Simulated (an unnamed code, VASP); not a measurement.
# Cross-check of V2CF2 between VASP and the unnamed code, part 2 of 2

Wanted: the spread between two codes on one cell, functional and k mesh. The cell is taken from a series of runs on this material, whose earlier steps may have relaxed, scaled, displaced or heated it; both programs get it as it stands.

VASP 6.6.1 and the unnamed code.

So far: The starting structure; VASP: zone-centre phonons, PBE.

### 2. VASP: zone-centre phonons, PBE (continued)

Level of this step: PBE, no spin polarisation; plane waves and PAW (C, V_sv, F) (VASP).

Numbers of over 12 decimals in the logs are rounded to 6 here.

From OUTCAR (step 2):

```text
ion  position               nearest neighbor table
   1  0.000  0.000  0.301-   3 2.00   2 2.00   3 2.00   2 2.00   3 2.00   2 2.00
   2  0.333  0.667  0.332-   1 2.00   1 2.00   1 2.00   4 2.15   4 2.15   4 2.15   3 2.67   3 2.67
                             3 2.67
   3  0.667  0.333  0.270-   1 2.00   1 2.00   1 2.00   5 2.15   5 2.15   5 2.15   2 2.67   2 2.67
                             2 2.67
   4  0.667  0.333  0.371-   2 2.15   2 2.15   2 2.15
   5  0.333  0.667  0.232-   3 2.15   3 2.15   3 2.15

  LATTYP: Found a hexagonal cell.
 ALAT       =     2.9855046023
 C/A-ratio  =    11.1203981982

 Subroutine GETGRP returns: Found 12 space group operations
 (whereof  6 operations were pure point group operations)

The static configuration has the point symmetry C_3v.
 The point group associated with its full space group is D_3d.

 Found     37 irreducible k-points:

   k-points           NKPTS =     37   k-points in BZ     NKDIM =     37   number of bands    NBANDS=     28

   dimension x,y,z NGX =    24 NGY =   24 NGZ =  270
   dimension x,y,z NGXF=    48 NGYF=   48 NGZF=  540

   ENCUT  =  600.0 eV  44.10 Ry    6.64 a.u.   5.96  5.96 66.31*2*pi/ulx,y,z

   NELECT =      44.0000    total number of electrons

 k-points in reciprocal lattice and weights: Automatic mesh
   0.00000000  0.00000000  0.00000000       0.003
   0.05555556  0.00000000  0.00000000       0.019
   0.11111111  0.00000000  0.00000000       0.019
   0.16666667 -0.00000000  0.00000000       0.019
   0.22222222 -0.00000000  0.00000000       0.019
   0.27777778 -0.00000000  0.00000000       0.019
   0.33333333  0.00000000  0.00000000       0.019
   0.38888889  0.00000000  0.00000000       0.019
   0.44444444 -0.00000000  0.00000000       0.019
[...]
0.33333333  0.27777778  0.00000000       0.037
   0.33333333  0.33333333  0.00000000       0.006

 dipolmoment           0.000000      0.000000     -0.000002 electrons x Angstroem

[... 11 lines left out ...]
      1.492752  0.861841 12.300822    -0.000000   -0.000000    0.228507
     -0.000000  1.723682  7.699178    -0.000000   -0.000000    0.228507

   2 f  =   22.813547 THz   143.341743 2PiTHz  760.978016 cm-1    94.349207 meV
             X         Y         Z           dx          dy          dz
      0.000000  0.000000 10.000000     0.719579    0.623911    0.000000
     -0.000000  1.723682 11.019697    -0.161364   -0.139910   -0.000000
      1.492752  0.861841  8.980303    -0.161364   -0.139910   -0.000000
      1.492752  0.861841 12.300822    -0.022129   -0.019187    0.000000
     -0.000000  1.723682  7.699178    -0.022129   -0.019187   -0.000000

   3 f  =   22.813547 THz   143.341743 2PiTHz  760.978016 cm-1    94.349207 meV
             X         Y         Z           dx          dy          dz
      0.000000  0.000000 10.000000     0.623911   -0.719579   -0.000000
     -0.000000  1.723682 11.019697    -0.139910    0.161364    0.000000
      1.492752  0.861841  8.980303    -0.139910    0.161364    0.000000
      1.492752  0.861841 12.300822    -0.019187    0.022129   -0.000000
     -0.000000  1.723682  7.699178    -0.019187    0.022129    0.000000

   4 f  =   15.756541 THz    99.001269 2PiTHz  525.581645 cm-1    65.163790 meV
             X         Y         Z           dx          dy          dz
      0.000000  0.000000 10.000000    -0.000000   -0.000000    0.000000
     -0.000000  1.723682 11.019697     0.000000    0.000000   -0.544617
      1.492752  0.861841  8.980303     0.000000    0.000000    0.544617
      1.492752  0.861841 12.300822     0.000000   -0.000000    0.450991
     -0.000000  1.723682  7.699178    -0.000000   -0.000000   -0.450991

   5 f  =   14.364650 THz    90.255758 2PiTHz  479.153147 cm-1    59.407392 meV
             X         Y         Z           dx          dy          dz
      0.000000  0.000000 10.000000    -0.000000   -0.000000   -0.321922
     -0.000000  1.723682 11.019697    -0.000000    0.000000   -0.440924
      1.492752  0.861841  8.980303     0.000000    0.000000   -0.440924
      1.492752  0.861841 12.300822     0.000000   -0.000000    0.503755
     -0.000000  1.723682  7.699178    -0.000000   -0.000000    0.503755

   6 f  =    8.887153 THz    55.839631 2PiTHz  296.443525 cm-1    36.754296 meV
             X         Y         Z           dx          dy          dz
      0.000000  0.000000 10.000000    -0.000000   -0.000000   -0.000000
     -0.000000  1.723682 11.019697     0.000000    0.000000   -0.450991
      1.492752  0.861841  8.980303    -0.000000   -0.000000    0.450991
      1.492752  0.861841 12.300822    -0.000000   -0.000000   -0.544617
     -0.000000  1.723682  7.699178     0.000000    0.000000    0.544617

   7 f  =    8.315423 THz    52.247342 2PiTHz  277.372644 cm-1    34.389809 meV
             X         Y         Z           dx          dy          dz
      0.000000  0.000000 10.000000     0.000000    0.000000   -0.000000
     -0.000000  1.723682 11.019697     0.498196    0.431958    0.000000
      1.492752  0.861841  8.980303    -0.498196   -0.431958   -0.000000
      1.492752  0.861841 12.300822    -0.192942   -0.167290    0.000000
     -0.000000  1.723682  7.699178     0.192942    0.167290   -0.000000

   8 f  =    8.315423 THz    52.247342 2PiTHz  277.372644 cm-1    34.389809 meV
             X         Y         Z           dx          dy          dz
      0.000000  0.000000 10.000000     0.000000    0.000000    0.000000
     -0.000000  1.723682 11.019697    -0.431958    0.498196    0.000000
      1.492752  0.861841  8.980303     0.431958   -0.498196   -0.000000
      1.492752  0.861841 12.300822     0.167290   -0.192942    0.000000
     -0.000000  1.723682  7.699178    -0.167290    0.192942   -0.000000

   9 f  =    6.806925 THz    42.769168 2PiTHz  227.054562 cm-1    28.151165 meV
             X         Y         Z           dx          dy          dz
      0.000000  0.000000 10.000000    -0.087942   -0.076249   -0.000000
     -0.000000  1.723682 11.019697    -0.259553   -0.225041    0.000000
      1.492752  0.861841  8.980303    -0.259553   -0.225041   -0.000000
      1.492752  0.861841 12.300822     0.462811    0.401274    0.000000
     -0.000000  1.723682  7.699178     0.462811    0.401274   -0.000000

  10 f  =    6.806925 THz    42.769168 2PiTHz  227.054562 cm-1    28.151165 meV
             X         Y         Z           dx          dy          dz
      0.000000  0.000000 10.000000     0.076249   -0.087942    0.000000
     -0.000000  1.723682 11.019697     0.225041   -0.259553    0.000000
      1.492752  0.861841  8.980303     0.225041   -0.259553   -0.000000
      1.492752  0.861841 12.300822    -0.401274    0.462811    0.000000
     -0.000000  1.723682  7.699178    -0.401274    0.462811   -0.000000

  11 f  =    6.072855 THz    38.156874 2PiTHz  202.568643 cm-1    25.115299 meV
             X         Y         Z           dx          dy          dz
      0.000000  0.000000 10.000000    -0.000000   -0.000000   -0.000000
     -0.000000  1.723682 11.019697    -0.192947   -0.167284    0.000000
      1.492752  0.861841  8.980303     0.192947    0.167284   -0.000000
      1.492752  0.861841 12.300822    -0.498208   -0.431944    0.000000
     -0.000000  1.723682  7.699178     0.498208    0.431944   -0.000000

  12 f  =    6.072855 THz    38.156874 2PiTHz  202.568643 cm-1    25.115299 meV
             X         Y         Z           dx          dy          dz
      0.000000  0.000000 10.000000    -0.000000    0.000000    0.000000
     -0.000000  1.723682 11.019697     0.167284   -0.192947    0.000000
      1.492752  0.861841  8.980303    -0.167284    0.192947   -0.000000
      1.492752  0.861841 12.300822     0.431944   -0.498208    0.000000
     -0.000000  1.723682  7.699178    -0.431944    0.498208   -0.000000

  13 f/i=    0.019041 THz     0.119636 2PiTHz    0.635127 cm-1     0.078746 meV
             X         Y         Z           dx          dy          dz
      0.000000  0.000000 10.000000    -0.225254    0.169277    0.000000
     -0.000000  1.723682 11.019697    -0.463650    0.348431    0.000000
      1.492752  0.861841  8.980303    -0.463650    0.348431    0.000000
      1.492752  0.861841 12.300822    -0.281424    0.211489    0.000000
     -0.000000  1.723682  7.699178    -0.281424    0.211489   -0.000000

  14 f/i=    0.019041 THz     0.119636 2PiTHz    0.635127 cm-1     0.078746 meV
             X         Y         Z           dx          dy          dz
      0.000000  0.000000 10.000000    -0.169277   -0.225254    0.000000
     -0.000000  1.723682 11.019697    -0.348431   -0.463650   -0.000000
      1.492752  0.861841  8.980303    -0.348431   -0.463650    0.000000
      1.492752  0.861841 12.300822    -0.211489   -0.281424   -0.000000
     -0.000000  1.723682  7.699178    -0.211489   -0.281424    0.000000

  15 f/i=   17.125233 THz   107.601010 2PiTHz  571.236274 cm-1    70.824240 meV
             X         Y         Z           dx          dy          dz
      0.000000  0.000000 10.000000    -0.000000   -0.000000   -0.699285
     -0.000000  1.723682 11.019697    -0.000000   -0.000000   -0.247962
      1.492752  0.861841  8.980303    -0.000000   -0.000000   -0.247962
      1.492752  0.861841 12.300822    -0.000000   -0.000000   -0.440472
     -0.000000  1.723682  7.699178    -0.000000   -0.000000   -0.440472

 ELASTIC MODULI CONTR FROM IONIC RELAXATION (kBar)
 Direction    XX          YY          ZZ          XY          YZ          ZX
 --------------------------------------------------------------------------------
 XX        -451.5799   -382.3650   -693.6988     -0.0000     84.4312      0.0000
 YY        -382.3650   -451.5799   -693.6988     -0.0000    -84.4312     -0.0000
 ZZ        -693.6988   -693.6988  -1157.8791     -0.0000     -0.0000      0.0000
 XY          -0.0000     -0.0000     -0.0000    -34.6075     -0.0000     89.2988
 YZ          84.4312    -84.4312     -0.0000     -0.0000   -277.5670     -0.0000
 ZX           0.0000     -0.0000      0.0000     89.2988     -0.0000   -314.6846
 --------------------------------------------------------------------------------

 vacuum level on the upper side and lower side of the slab         2.589         2.589
```

This run has no spin polarisation, so a moment on V, if there is one, isn't seen. Energies printed during the response cycles are not total energies of the cell.

### 3. The unnamed code: zone-centre phonons, PBE

The unnamed code runs on its default PAW (the set named soft_2) files.

The same cell, functional, mesh and smearing now go to the unnamed code, which takes its cutoff from its data sets.

input.yaml reads:

```yaml
crystal:
  lattice:
    - [2.9855046023, 0.0, 0.0]
    - [-1.4927523011, 2.5855228287, 0.0]
    - [0.0, 0.0, 33.2]
  atoms:
    - { symbol: C, position: [0.0, 0.0, 0.3012048193] }
    - { symbol: V, position: [0.3333333333, 0.6666666667, 0.3319185893] }
    - { symbol: V, position: [0.6666666667, 0.3333333333, 0.2704910493] }
    - { symbol: F, position: [0.6666666667, 0.3333333333, 0.3705066808] }
    - { symbol: F, position: [0.3333333333, 0.6666666667, 0.2319029577] }
  periodic: [true, true, false]
kpoints:
  mp_grid: { grid: [18, 18, 1] }
hamiltonian:
  xc: pbe
scf:
  occupations: { method: methfessel_paxton, width: 0.15 }
output:
  eigenvalues: true
phonons:
  method: dfpt
```

On the command line:

```bash
$ dft run input.yaml --threads 8 --pin off --max-ram 14336MiB --backend cpu --events-out ev --progress --plain --runs-dir out
```

The program printed:

```text
Warning: crystal.symmetry: narrowed to the stabiliser of the run's FFT grids — unitary ops 12 → 6. A phonons.method: dfpt run fills in the rows of the dynamical matrix that it does not solve by its symmetry operations, which is exact only for operations that map its FFT grids onto themselves: filled in by any other, the frequencies could depend on the order in which like atoms are typed, or, by more than the grids' own error, on where the crystal sits among the grids' points. Excluded: 6 operations. The run can therefore solve more perturbations, solve them on more k-points, or both, and cost more. [rest of the remark cut]
Engine: dft, aarch64-unknown-linux-gnu
Pseudopotentials: kind: paw
Pseudopotential: C, paw, valence charge 4, recommended cutoff 420 eV (normal), C.paw
Pseudopotential: V, paw, valence charge 13, recommended cutoff 420 eV (normal), V.paw
Pseudopotential: F, paw, valence charge 7, recommended cutoff 420 eV (normal), F.paw
Functional definition: PBE
  parameter kappa = 0.804
  parameter beta = 0.066725
  exchange = pbe_x(kappa = kappa, mu = beta*pi^2/3)
  correlation = pbe_c(beta = beta)
Crystal: 5 atoms, lattice volume = 256.274 Å³
Basis set: ecut = 420 eV, 4851 PW (Γ), exchange–correlation on 40×40×450 points (8 copies of the dense FFT grid, shifted against one another)
Bands: 27, of which v1, the nominal top of the filled ones, is band 22 counted from 1 (21 counted from 0)
Symmetry: 12 space group operations
k-points: 91 of 324 (irreducible under 2 space group operations, time reversal used)
Non-local potential: C, projectors of the file, l = 0: 2, l = 1: 2, l = 2: 1
Non-local potential: V, projectors of the file, l = 0: 3, l = 1: 2, l = 2: 3, l = 3: 1
Non-local potential: F, projectors of the file, l = 0: 2, l = 1: 2, l = 2: 1
PAW form: soft (Blöchl's): semilocal exchange-correlation on the pseudo side does not see the compensation charge
PAW one-centre angular grid: C, 110 points (default); XC on 64 Gauss nodes
PAW one-centre angular grid: V, 590 points (default); XC on 64 Gauss nodes
PAW one-centre angular grid: F, 110 points (default); XC on 64 Gauss nodes
Initial density: superposition of atomic densities (neutral atoms: chi_scale 0, normalization atom), corrected by the library's trained network
Initial wavefunctions: pseudopotential atomic-orbital guess
Functional: x = pbe(κ = 0.804, μ = 0.219515), c = pbe(β = 0.066725)
SCF iter   1: F=—  HF=-7695.300609 eV  |F-HF|=—  |Δ(HF+E_count)|=         —  Δρ=4.53e-3  dr2=3.42e-2  ethr=1.77e-3  ⟨swp⟩=11.9  Hψ=38313  notcnv=0
automatic band count: the SCF goes on with 32 bands, as 27 were too few: they end inside the smearing window of the response
preconditioner: auto → LDOS  [metal: Δε(μ)=0.052 eV  Ē_g=11.472 eV  σ=0.150 eV  W_gap=0.28  n_scr=20 (ndim 8)  ℏωp=12.3 eV  f_vac=0.785  D(μ)=2.13/eV (n_scr^D=12)  β→1.0]
SCF iter   2: F=—  HF=-7695.302208 eV  |F-HF|=—  |Δ(HF+E_count)|=   1.60e-3  S|Δr|=    0.00e0  Δρ=3.08e-3  dr2=2.60e-2  ethr=7.78e-5  ⟨swp⟩=3.9  Hψ=8110  notcnv=0  defer=208
SCF iter   3: F=—  HF=-7695.296115 eV  |F-HF|=—  |Δ(HF+E_count)|=   6.09e-3  S|Δr|=    0.00e0  Δρ=9.39e-4  dr2=2.83e-3  ethr=5.91e-5  ⟨swp⟩=2.4  Hψ=4587  notcnv=0  defer=208
SCF iter   4: F=—  HF=-7695.295612 eV  |F-HF|=—  |Δ(HF+E_count)|=   5.04e-4  S|Δr|=    0.00e0  Δρ=1.77e-4  dr2=2.95e-5  ethr=6.43e-6  ⟨swp⟩=3.2  Hψ=4734  notcnv=0  defer=208
SCF iter   5: F=—  HF=-7695.295603 eV  |F-HF|=—  |Δ(HF+E_count)|=   8.62e-6  S|Δr|=    0.00e0  Δρ=3.29e-5  dr2=1.18e-6  ethr=6.72e-8  ⟨swp⟩=4.1  Hψ=6728  notcnv=0  defer=208
SCF iter   6: F=—  HF=-7695.295598 eV  |F-HF|=—  |Δ(HF+E_count)|=   4.75e-6  S|Δr|=    0.00e0  Δρ=5.64e-6  dr2=3.34e-8  ethr=2.67e-9  ⟨swp⟩=3.6  Hψ=6175  notcnv=0  defer=188
SCF iter   7: F=—  HF=-7695.295599 eV  |F-HF|=—  |Δ(HF+E_count)|=   4.47e-7  S|Δr|=    0.00e0  Δρ=1.11e-6  dr2=1.92e-9  ethr=7.60e-11  ⟨swp⟩=3.5  Hψ=6135  notcnv=0  defer=188
SCF iter   8: F=—  HF=-7695.295599 eV  |F-HF|=—  |Δ(HF+E_count)|=   4.77e-8  S|Δr|=    0.00e0  Δρ=2.30e-7  dr2=9.24e-11  ethr=4.37e-12  ⟨swp⟩=3.7  Hψ=6204  notcnv=0  defer=188
SCF iter   9: F=-7695.295599 eV  HF=-7695.295599 eV  |F-HF|=4.50e-10  |Δ(HF+E_count)|=   4.15e-9  S|Δr|=    0.00e0  Δρ=8.01e-8  dr2=9.39e-12  ethr=1.00e-12  ⟨swp⟩=24.9  Hψ=23971  notcnv=0
SCF 1 converged in 9 iterations: F = -7695.295599 eV  dr2 = 9.39e-12
  greatest PAW one-centre occupation: 1.000 electrons in one spin orbital (limit 2), on the V atom at site 2 (counted from 0), in its partial waves of l = 0
DFPT response loops at Γ: preconditioner auto → none (partly filled bands, converged f_vac=0.786); β = 0.50; Broyden in place of MSR1
SCF converged after 9 iterations
Stability not checked: this state was not tested for a lower state beside it, because cold or Methfessel-Paxton smearing, or corrected tetrahedra, fill the levels in a way that the test cannot read (fill_not_monotonic; see scf.lower_state_search)
Free energy (F): -7695.295599 eV
Harris-Foulkes:  -7695.295599 eV  (|F-HF|=4.50e-10)
Internal energy: -7695.294877 eV  (E = F + TS)
E sigma→0 (E₀):  -7695.295418 eV
Entropy (-TS):   -0.000722 eV (-0.144 meV/atom)
Fermi energy:    -5.331581 eV
--- Per-component energies (eV) ---
  E_band       = -1198.608053
  E_kinetic    = 1177.092783
  E_local      = -150377.204968  (includes V_loc(G=0)·N_el)
  E_nonlocal   = 80.920309
  E_hartree    = 74524.692088
  E_xc         = -469.723304
  E_vxc        = -596.468856  (∫ρ·V_xc dr)
  E_paw        = -2724.447453  (= ΣΔE_a)
  E_vpaw       = -532.336095  (= ΣTr[D̂ρ^β])
  E_aug_tail   = 0.004554  (compensation charges beyond the density's cutoff)
  E_ewald      = 70093.371115
  E_smearing   = -0.000722  (= −TS)
  E_closure    = -0.000000  (closes the sum)
  Σ components = -7695.295599   (vs F -7695.295599, Δ=0.00e0)
--- Band table (eV; the first three rows and the last of 91) ---
  k-point 0: bands = [... 18 lower, -9.0225, -9.0225, -6.6432, -6.6432, -5.7881, -4.7748, -4.7748, -4.5208, ... 6 higher]
  k-point 1: bands = [... 18 lower, -9.1362, -9.0577, -6.6711, -6.5864, -5.7783, -4.7997, -4.7661, -4.5264, ... 6 higher]
  k-point 2: bands = [... 18 lower, -9.4204, -9.1461, -6.7741, -6.4285, -5.7331, -4.8467, -4.7384, -4.5319, ... 6 higher]
  k-point 90: bands = [... 18 lower, -10.1910, -9.4483, -6.5711, -6.0880, -4.7350, -4.5371, -4.2824, -4.0020, ... 6 higher]
  ° read free of the cell's end (the report's vacuum.weakly_bound_levels)
--- Phonons (Γ-DFPT): 10 representative perturbations + reference, on 91 of 324 k-points (Σ response iterations 52) ---
  ASR residual: 1.155e-4 → 0.000e0 eV/Å²; symmetrization residual: 1.028e-5 eV/Å²
  The last average, over the group as it would stand without the narrowing to the FFT grids, took up to 1.199e-6 eV/Å² of the zone centre's force constants
  ASR residual per site (eV/Å²): 5.57e-5 3.25e-5 3.13e-5 1.15e-4 1.14e-4
  Γ frequencies (cm⁻¹): 0.00 0.00 0.00 197.52 197.52 220.01 220.01 273.57 273.57 291.64 453.42 525.14 633.97 758.22 758.22
  non-analytic LO–TO correction: not included (Born effective charges unavailable; polar crystals: no LO–TO splitting at Γ)
```

The job ended after 1.8 min (8 threads of Arm Neoverse V2, shared host; peak memory 2.5 GiB).

The column dr2 measures how far the density is from self-consistency, as an energy; F and HF (Harris–Foulkes) agree once it is small.

### 4. Side by side

Known differences besides the potentials themselves: the unnamed code cuts the interaction across the vacuum, VASP repeats the sheet with a dipole correction (LDIPOL); the cutoff is 420 eV in the unnamed code and 600 eV in VASP. Total energies have different zeros and are not compared.

Both answers:

| quantity | unnamed code | VASP | difference |
| --- | --- | --- | --- |
| frequency 1 of the sorted lists (cm⁻¹) | 0.0 | -571.2 | +571.2 |

That frequency is where the two lists differ most. Here are all the zone-centre modes by rising frequency (cm⁻¹; imaginary ones negative). Three are rigid translations and should lie at zero:

| program | modes |
| --- | --- |
| unnamed code | 0.0, 0.0, 0.0, 197.5, 197.5, 220.0, 220.0, 273.6, 273.6, 291.6, 453.4, 525.1, 634.0, 758.2, 758.2 |
| VASP | -571.2, -0.6, -0.6, 202.6, 202.6, 227.1, 227.1, 277.4, 277.4, 296.4, 479.2, 525.6, 761.0, 761.0, 791.8 |

Not compared: the zone-centre modes one by one (VASP has an acoustic mode far from zero). Where the cell holds vacuum, a pressure given here is an average over it and none of the material.

### 5. Outcome

```json
{
 "difference in frequency 1 of the sorted lists (zone-centre phonons, PBE)": "571 cm⁻¹"
}
```

**Reading.** The difference in frequency 1 of the sorted lists is 571 cm⁻¹ (zone-centre phonons, PBE). What causes the difference of the zone-centre phonons, PBE pair stays open here. Such differences can come from data sets, numerical settings and the points named under the comparisons, not from the functional's error against experiment.

### A fault in the set-up: the dipole correction in a response run

The input of VASP's phonon run of V2CF2 at PBE combines linear response (IBRION = 8) with the dipole correction (LDIPOL). VASP doesn't warn of that, but in this version the combination can spoil the modes that move atoms along the normal. The modes show it: a free slab can be moved in any direction at no cost, so three of them must be zero, yet only two lie within 10 cm⁻¹ of zero.

The rerun leaves the dipole correction out. Changes to INCAR:

```diff
-LDIPOL = .TRUE.
-IDIPOL = 3
-DIPOL = 0.5 0.5 0.301
-LVHAR = .TRUE.
-KPAR = 2
+KPAR = 8
```

KPAR shares the k points among the ranks. Before and after:

| run | LDIPOL |
| --- | --- |
| first run | on |
| rerun | off |
| finite displacements | on |

The modes in cm⁻¹, with imaginary ones negative and each column sorted, so that a row need not be the same vibration throughout:

| no. | first run | rerun | finite displacements | unnamed code, unchanged |
| --- | --- | --- | --- | --- |
| 1 | -571.2 | -0.6 | -0.4 | 0.0 |
| 2 | -0.6 | -0.6 | -0.3 | 0.0 |
| 3 | -0.6 | -0.5 | -0.3 | 0.0 |
| 4 | 202.6 | 202.6 | 201.0 | 197.5 |
| 5 | 202.6 | 202.6 | 201.0 | 197.5 |
| 6 | 227.1 | 227.1 | 226.0 | 220.0 |
| 7 | 227.1 | 227.1 | 226.0 | 220.0 |
| 8 | 277.4 | 277.4 | 277.4 | 273.6 |
| 9 | 277.4 | 277.4 | 277.4 | 273.6 |
| 10 | 296.4 | 290.6 | 291.0 | 291.6 |
| 11 | 479.2 | 467.3 | 454.2 | 453.4 |
| 12 | 525.6 | 525.8 | 525.9 | 525.1 |
| 13 | 761.0 | 632.8 | 635.4 | 634.0 |
| 14 | 761.0 | 761.0 | 761.0 | 758.2 |
| 15 | 791.8 | 761.0 | 761.0 | 758.2 |

Finite displacements (IBRION = 6) are an independent check, and do work with the dipole correction. Row by row, the rerun and that check differ most at no. 11 (467.3 against 454.2 cm⁻¹). Where the two methods differ, the frequency stays in doubt. The first run was on 2 MPI ranks of Intel Xeon 6975P-C (Granite Rapids), shared host. The new runs used another build of VASP 6.6.1, on 8 MPI ranks of AMD EPYC (Zen 3) in a virtual machine, shared host.

Row by row, the first run and the rerun differ most at no. 1 (-571.2 against -0.6 cm⁻¹), no. 13 (761.0 against 632.8 cm⁻¹) and no. 15 (791.8 against 761.0 cm⁻¹). Row by row, the rerun and the unnamed code differ most at no. 6 (227.1 against 220.0 cm⁻¹), no. 7 (227.1 against 220.0 cm⁻¹) and no. 11 (467.3 against 453.4 cm⁻¹). These values supersede the first ones. Other numbers and conclusions above still rest on the first settings, and may be off too.

[Lines on the potential files, build, host, timing and source positions are cut from VASP's logs without a mark.]

[Logs are printed without paths, hosts, clocks, repeated set-up lines and the standing remarks that a program may print on its own settings, such as how far it seeks lower states.]

[Hosts, paths, dates, database ids (printed as entryN), source tags and the programs' standing remarks are cut or masked in the printed files.]

[VASP runs that did not converge can be left out without a line of their own.]
